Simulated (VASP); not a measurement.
# Gd6N (F-43m) in VASP: single point with PBE

Aim: the single point of Gd6N with PBE.

Program: VASP 6.6.1. These are calculated values, not measurements. Logs are shortened: lines on timing, memory, paths and dates and some standing lists are left out, and cuts for length are marked.

## 1. The cell of the first run

The typed cell holds 7 atoms: a = 6.573 Å, b = 6.573 Å, c = 6.573 Å, α = 60.00°, β = 60.00°, γ = 60.00°.

The cell was built from a structure type or drawn by symmetry, and may not be a known phase.

## 2. Single point, PBE, collinear spin, ferromagnetic start

Input file INCAR:

```
  PREC = Accurate
  ENCUT = 520
  EDIFF = 1E-6
  ISMEAR = 0
  SIGMA = 0.2
  LREAL = False
  LASPH = True
  NELM = 150
  ALGO = Normal
  ISIF = 2
  LWAVE = False
  LCHARG = False
  ISPIN = 2
  MAGMOM = 7 7 7 7 7 7 0
  LORBIT = 11
  LMAXMIX = 6
  GGA = PE
  NBANDS = 70
```

Input file KPOINTS:

```
Automatic mesh
0
Gamma
  3 3 3
```

Input file POSCAR:

```
Gd6N
1.0
    0.0000000000      4.6475378971      4.6475378971
    4.6475378971      0.0000000000      4.6475378971
    4.6475378971      4.6475378971      0.0000000000
Gd N
6 1
Direct
    0.0002948747      0.4997051253      0.4997051253
    0.4997051253      0.0002948747      0.0002948747
    0.4997051253      0.0002948747      0.4997051253
    0.0002948747      0.4997051253      0.0002948747
    0.4997051253      0.4997051253      0.0002948747
    0.0002948747      0.0002948747      0.4997051253
    0.5000000000      0.5000000000      0.5000000000
```

Potentials or basis: VASP PAW PBE potentials, release 64 (Gd, N).

Run with:

```console
cat potpaw_PBE.64/Gd/POTCAR potpaw_PBE.64/N/POTCAR > POTCAR
mpirun -np 1 vasp_std > vasp.out
```

OUTCAR:

```text
PREC = Accurate
   ENCUT = 520
   EDIFF = 1E-6
   ISMEAR = 0
   LREAL = False
   LASPH = True
   NELM = 150
   ISIF = 2
   ISPIN = 2
   LORBIT = 11
   GGA = PE

 ion  position               nearest neighbor table
   1  0.000  0.500  0.500-   3 3.28   4 3.28   5 3.28   6 3.28   6 3.29   4 3.29   3 3.29   5 3.29

   2  0.500  0.000  0.000-   3 3.28   4 3.28   5 3.28   6 3.28   6 3.29   4 3.29   3 3.29   5 3.29

   3  0.500  0.000  0.500-   1 3.28   2 3.28   5 3.28   6 3.28   1 3.29   2 3.29   6 3.29   5 3.29

   4  0.000  0.500  0.000-   1 3.28   2 3.28   5 3.28   6 3.28   6 3.29   1 3.29   2 3.29   5 3.29

   5  0.500  0.500  0.000-   1 3.28   2 3.28   3 3.28   4 3.28   4 3.29   1 3.29   2 3.29   3 3.29

   6  0.000  0.000  0.500-   1 3.28   2 3.28   3 3.28   4 3.28   4 3.29   1 3.29   2 3.29   3 3.29

   7  0.500  0.500  0.500-

  LATTYP: Found a face centered cubic cell.
 ALAT       =     9.2950757942

  Lattice vectors:

 A1 = (   0.0000000000,   4.6475378971,   4.6475378971)
 A2 = (   4.6475378971,   0.0000000000,   4.6475378971)
 A3 = (   4.6475378971,   4.6475378971,   0.0000000000)

Analysis of symmetry for initial positions (statically):
=====================================================================
 Subroutine PRICEL returns:
 Original cell was already a primitive cell.

 Routine SETGRP: Setting up the symmetry group for a
 face centered cubic supercell.

 Subroutine GETGRP returns: Found 24 space group operations
 (whereof 24 operations were pure point group operations)
 out of a pool of 48 trial point group operations.

The static configuration has the point symmetry T_d .

Analysis of symmetry for dynamics (positions and initial velocities):
=====================================================================
 Subroutine PRICEL returns:
 Original cell was already a primitive cell.

 Routine SETGRP: Setting up the symmetry group for a
 face centered cubic supercell.

 Subroutine GETGRP returns: Found 24 space group operations
 (whereof 24 operations were pure point group operations)
 out of a pool of 48 trial point group operations.

The dynamic configuration has the point symmetry T_d .

Analysis of structural, dynamic, and magnetic symmetry:
=====================================================================
 Subroutine PRICEL returns:
 Original cell was already a primitive cell.

 Routine SETGRP: Setting up the symmetry group for a
 face centered cubic supercell.

 Subroutine GETGRP returns: Found 24 space group operations
 (whereof 24 operations were pure point group operations)
 out of a pool of 48 trial point group operations.

The overall configuration has the point symmetry T_d .

 Subroutine INISYM returns: Found 24 space group operations
 (whereof 24 operations are pure point group operations),
 and found     1 'primitive' translations

----------------------------------------------------------------------------------------

                                     Primitive cell

  volume of cell :     200.7700

  direct lattice vectors                    reciprocal lattice vectors
     0.000000000  4.647537897  4.647537897    -0.107583846  0.107583846  0.107583846
     4.647537897  0.000000000  4.647537897     0.107583846 -0.107583846  0.107583846
     4.647537897  4.647537897  0.000000000     0.107583846  0.107583846 -0.107583846

  length of vectors
     6.572611126  6.572611126  6.572611126     0.186340687  0.186340687  0.186340687

  position of ions in fractional coordinates (direct lattice)
     0.000294875  0.499705125  0.499705125
     0.499705125  0.000294875  0.000294875
     0.499705125  0.000294875  0.499705125
[... 39 lines left out ...]
 Found      4 irreducible k-points:

 Following reciprocal coordinates:
            Coordinates               Weight
  0.000000  0.000000  0.000000      1.000000
  0.333333  0.000000  0.000000      8.000000
  0.333333  0.333333  0.000000      6.000000
 -0.333333  0.333333  0.000000     12.000000
   k-points           NKPTS =      4   k-points in BZ     NKDIM =      4   number of bands    NBANDS=     70
   number of dos      NEDOS =    301   number of ions     NIONS =      7
   total plane-waves  NPLWV = 125000
   dimension x,y,z NGX =    50 NGY =   50 NGZ =   50
   dimension x,y,z NGXF=   100 NGYF=  100 NGZF=  100
   ions per type =               6   1
   NGX,Y,Z   is equivalent  to a cutoff of  12.65, 12.65, 12.65 a.u.
   NGXF,Y,Z  is equivalent  to a cutoff of  25.29, 25.29, 25.29 a.u.
 SYSTEM =  unknown system
   PREC   = accura    normal or accurate (medium, high low for compatibility)
   ISTART =      0    job   : 0-new  1-cont  2-samecut
   ICHARG =      2    charge: 1-file 2-atom 10-const
   ISPIN  =      2    spin polarized calculation?
   LNONCOLLINEAR =      F non collinear calculations
   LSORBIT =      F    spin-orbit coupling
   LASPH  =      T    aspherical Exc in radial PAW
   ENCUT  =  520.0 eV  38.22 Ry    6.18 a.u.  12.22 12.22 12.22*2*pi/ulx,y,z
   NELM   =    150;   NELMIN=  2; NELMDL= -5     # of ELM steps
   EDIFF  = 0.1E-05   stopping-criterion for ELM
   LREAL  =      F    real-space projection
   EDIFFG = 0.1E-04   stopping-criterion for IOM
   NSW    =      0    number of steps for IOM
   IBRION =     -1    ionic relax: 0-MD 1-quasi-New 2-CG
   NFREE  =      0    steps in history (QN), initial steepest desc. (CG)
   ISIF   =      2    stress and relaxation
   ISYM   =      2    0-nonsym 1-usesym 2-fastsym
   POTIM  = 0.5000    time-step for ionic-motion
   TEBEG  =    0.0;   TEEND  =   0.0 temperature during run
   PSTRESS=    0.0 pullay stress
   NELECT =     113.0000    total number of electrons
   NUPDOWN=      -1.0000    fix difference up-down
   EMIN   =  10.00;   EMAX   =-10.00  energy-range for DOS
   EFERMI =   0.00;   METHOD = LEGACY
   ISMEAR =     0;   SIGMA  =   0.20  broadening in eV -4-tet -1-fermi 0-gaus
   EFERMI_NEDOS =   21; number of points for ismear=-14 and -15
   IALGO  =     38    algorithm
   IMIX   =      4    mixing-type and parameters
     AMIX     =   0.40;   BMIX     =  1.00
     AMIX_MAG =   1.60;   BMIX_MAG =  1.00
  volume/ion in A,a.u.               =      28.68       193.55
  Fermi-wavevector in a.u.,A,eV,Ry     =   1.351662  2.554270 24.857703  1.826990
  Thomas-Fermi vector in A             =   2.479065
   LORBIT       =     11    0 simple, 1 ext, 2 COOP (PROOUT), +10 PAW based schemes
   GGA     = PE    functional components
   LHFCALC =     F    Hartree Fock is set to
   AEXX    =    0.0000 exact exchange contribution
   IVDW    =     0    specifies the selected vdW correction
   LEPSILON=     F    determine dielectric tensor
   LRPA    =     F    only Hartree local field effects (RPA)
 spin polarized calculation
 Gauss-broadening in eV      SIGMA  =   0.20
  energy-cutoff  :      520.00
  volume of cell :      200.77
 maximum number of plane-waves:      5425
 NGX is ok and might be reduce to    50
   NGX = 25   NGY = 25   NGZ = 25

 number of electron     113.0000049 magnetization      27.0000058

 Free energy of the ion-electron system (eV)
  ---------------------------------------------------
  ext. energy  EPLUGINS =         0.00000000
  ---------------------------------------------------
  free energy    TOTEN  =       -65.38376692 eV

  energy without entropy =      -65.20043300  energy(sigma->0) =      -65.29209996

 E-fermi :   3.9646     XC(G=0):  -9.9303

 val. band max:        3.8880828993   @ k =  -0.3333   0.3333   0.0000
 cond. band min:       4.0085115331   @ k =  -0.3333   0.3333   0.0000
 fundamental gap:      0.1204286338
 Fermi energy:         3.9646052254

 spin component 1

 k-point     1 :       0.0000    0.0000    0.0000
  band No.  band energies     occupation
      1     -41.2162      1.00000
      2     -41.0867      1.00000
      3     -41.0867      1.00000
      4     -41.0867      1.00000
      5     -41.0236      1.00000
      6     -41.0236      1.00000
[... 273 lines left out ...]
     67      -0.0597      1.00000
     68       0.6929      1.00000
 Fermi energy:         3.9646052254

 spin component 2

 k-point     1 :       0.0000    0.0000    0.0000
  band No.  band energies     occupation
      1     -38.6910      1.00000
      2     -38.5124      1.00000
      3     -38.5124      1.00000
      4     -38.5124      1.00000
      5     -38.4259      1.00000
      6     -38.4259      1.00000
[... 273 lines left out ...]
     67       4.6745      0.00000
     68       4.6810      0.00000
 [bands above 68 left out]

------------------------ aborting loop because EDIFF is reached ----------------------------------------

  FORCE on cell =-STRESS in cart. coord.  units (eV):
  Direction    XX          YY          ZZ          XY          YZ          ZX
  --------------------------------------------------------------------------------------
  -------------------------------------------------------------------------------------
  Total        5.3354699      5.3354699      5.3354699      0.0000000      0.0000000     -0.0000000
  in kB       42.5779201     42.5779201     42.5779201      0.0000000      0.0000000     -0.0000000
  external PRESSURE =      42.5779201 kB  Pullay stress =       0.0000000 kB

 VOLUME and BASIS-vectors are now :
 -----------------------------------------------------------------------------
  energy-cutoff  :      520.00
  volume of cell :      200.77
      direct lattice vectors                 reciprocal lattice vectors
     0.000000000  4.647537897  4.647537897    -0.107583846  0.107583846  0.107583846
     4.647537897  0.000000000  4.647537897     0.107583846 -0.107583846  0.107583846
     4.647537897  4.647537897  0.000000000     0.107583846  0.107583846 -0.107583846

 POSITION                                       TOTAL-FORCE (eV/Angst)
 -----------------------------------------------------------------------------------
      4.64480      2.32377      2.32377         0.034868      0.000000      0.000000
      0.00274      2.32377      2.32377        -0.034868      0.000000      0.000000
      2.32377      4.64480      2.32377         0.000000      0.034868      0.000000
      2.32377      0.00274      2.32377         0.000000     -0.034868      0.000000
      2.32377      2.32377      4.64480         0.000000      0.000000      0.034868
      2.32377      2.32377      0.00274         0.000000      0.000000     -0.034868
      4.64754      4.64754      4.64754         0.000000      0.000000      0.000000
 -----------------------------------------------------------------------------------
    total drift:                               -0.000000     -0.000000     -0.000000

  FREE ENERGIE OF THE ION-ELECTRON SYSTEM (eV)
  ---------------------------------------------------
  free  energy   TOTEN  =       -65.3837669231 eV

  energy  without entropy=      -65.2004330029  energy(sigma->0) =      -65.29209996

 total charge

# of ion       s       p       d       f       tot
--------------------------------------------------
    1        2.043   5.546   0.623   7.191  15.402
    2        2.043   5.546   0.623   7.191  15.402
    3        2.043   5.546   0.623   7.191  15.402
    4        2.043   5.546   0.623   7.191  15.402
    5        2.043   5.546   0.623   7.191  15.402
    6        2.043   5.546   0.623   7.191  15.402
    7        1.321   2.027   0.000   0.000   3.347
--------------------------------------------------
tot         13.577  35.301   3.740  43.143  95.762

 magnetization (x)

# of ion       s       p       d       f       tot
--------------------------------------------------
    1       -0.051  -0.122  -0.557   6.547   5.817
    2       -0.051  -0.122  -0.557   6.547   5.817
    3       -0.051  -0.122  -0.557   6.547   5.817
    4       -0.051  -0.122  -0.557   6.547   5.817
    5       -0.051  -0.122  -0.557   6.547   5.817
    6       -0.051  -0.122  -0.557   6.547   5.817
    7       -0.052  -0.539   0.000   0.000  -0.591
--------------------------------------------------
tot         -0.355  -1.271  -3.344  39.279  34.309
```

Run time: 15 min. Hardware: 1 thread of Intel Xeon Platinum 8488C (Sapphire Rapids), shared host; peak memory 0.5 GiB.

What came out:

```
Free energy                                           : -65.3838 eV
Pressure                                              : 4.3 GPa
Largest force                                         : 0.035 eV/Å
Net moment                                            : 27.00 μB per cell
Site moments                                          : Gd +5.82; N -0.59 μB
Valence electrons inside the program's atomic spheres : Gd 15.40; N 3.35
```

Forces on the atoms (eV/Å):
```
Gd   0.035  0.000  0.000
Gd  -0.035  0.000  0.000
Gd   0.000  0.035  0.000
Gd   0.000 -0.035  0.000
Gd   0.000  0.000  0.035
Gd   0.000  0.000 -0.035
N    0.000  0.000  0.000
```

Levels at points of the mesh, in eV from the Fermi level:
Spin up:
```tsv
k point	band 67	band 68	band 69	band 70
(0.00, 0.00, 0.00)	-4.01	-4.00	-2.51	-2.11
```
Spin down:
```csv
k point,band 39,band 40,band 41,band 42,band 43,band 44,band 45,band 46
"(0.00, 0.00, 0.00)",-1.36,-0.14,0.18,0.22,0.22,0.22,0.40,0.40
```

Caveat: the k points lie up to 0.39 Å⁻¹ apart; the highest band isn't always empty, so the run may have too few bands; spin-orbit coupling is left out, which moves the levels of the heavy elements; semilocal functionals describe open f shells poorly, which spoils levels, moments and volumes. The state reached can hang on the start; a lower one may exist.

Checking the settings:

There is a warning in the output of the VASP run above:

```
Your highest band is occupied at some k-points! Unless you are
performing a calculation for an insulator or semiconductor, without
unoccupied bands, you have included TOO FEW BANDS!! Please increase
the parameter NBANDS in file INCAR to ensure that the highest band
is unoccupied at all k-points. It is always recommended to include
a few unoccupied bands to accelerate the convergence of
molecular-dynamics runs (even for insulators or semiconductors),
since the presence of unoccupied bands improves wavefunction
prediction and helps to suppress 'band-crossings'.
```

With 70 bands the highest one wasn't always empty. A run without an empty band can't tell whether further states should be occupied, and if they should, its results are off.

So the calculation was run again with this line in the INCAR, all else as before:

```
NBANDS = 98
```

The warning no longer appears.

|  | first run | second run |
| --- | --- | --- |
| energy per atom, σ → 0 (eV) | -9.3274 | -10.5356 |
| pressure (GPa) | 4.26 | 0.37 |
| size of the cell's net moment (μB) | 27.00 | 46.66 |
| largest force on an atom (eV/Å) | 0.035 | 0.035 |

With the change the energy per atom falls by 1.2082 eV and the net moment rises by 19.66 μB. The two runs also end with different moments, so these changes may include one of magnetic state.

Both runs used VASP 6.6.1, the later one in a build with local bug fixes that don't change this comparison. The second took 15 min on one core of an Intel Xeon 6975P-C, on a shared host.
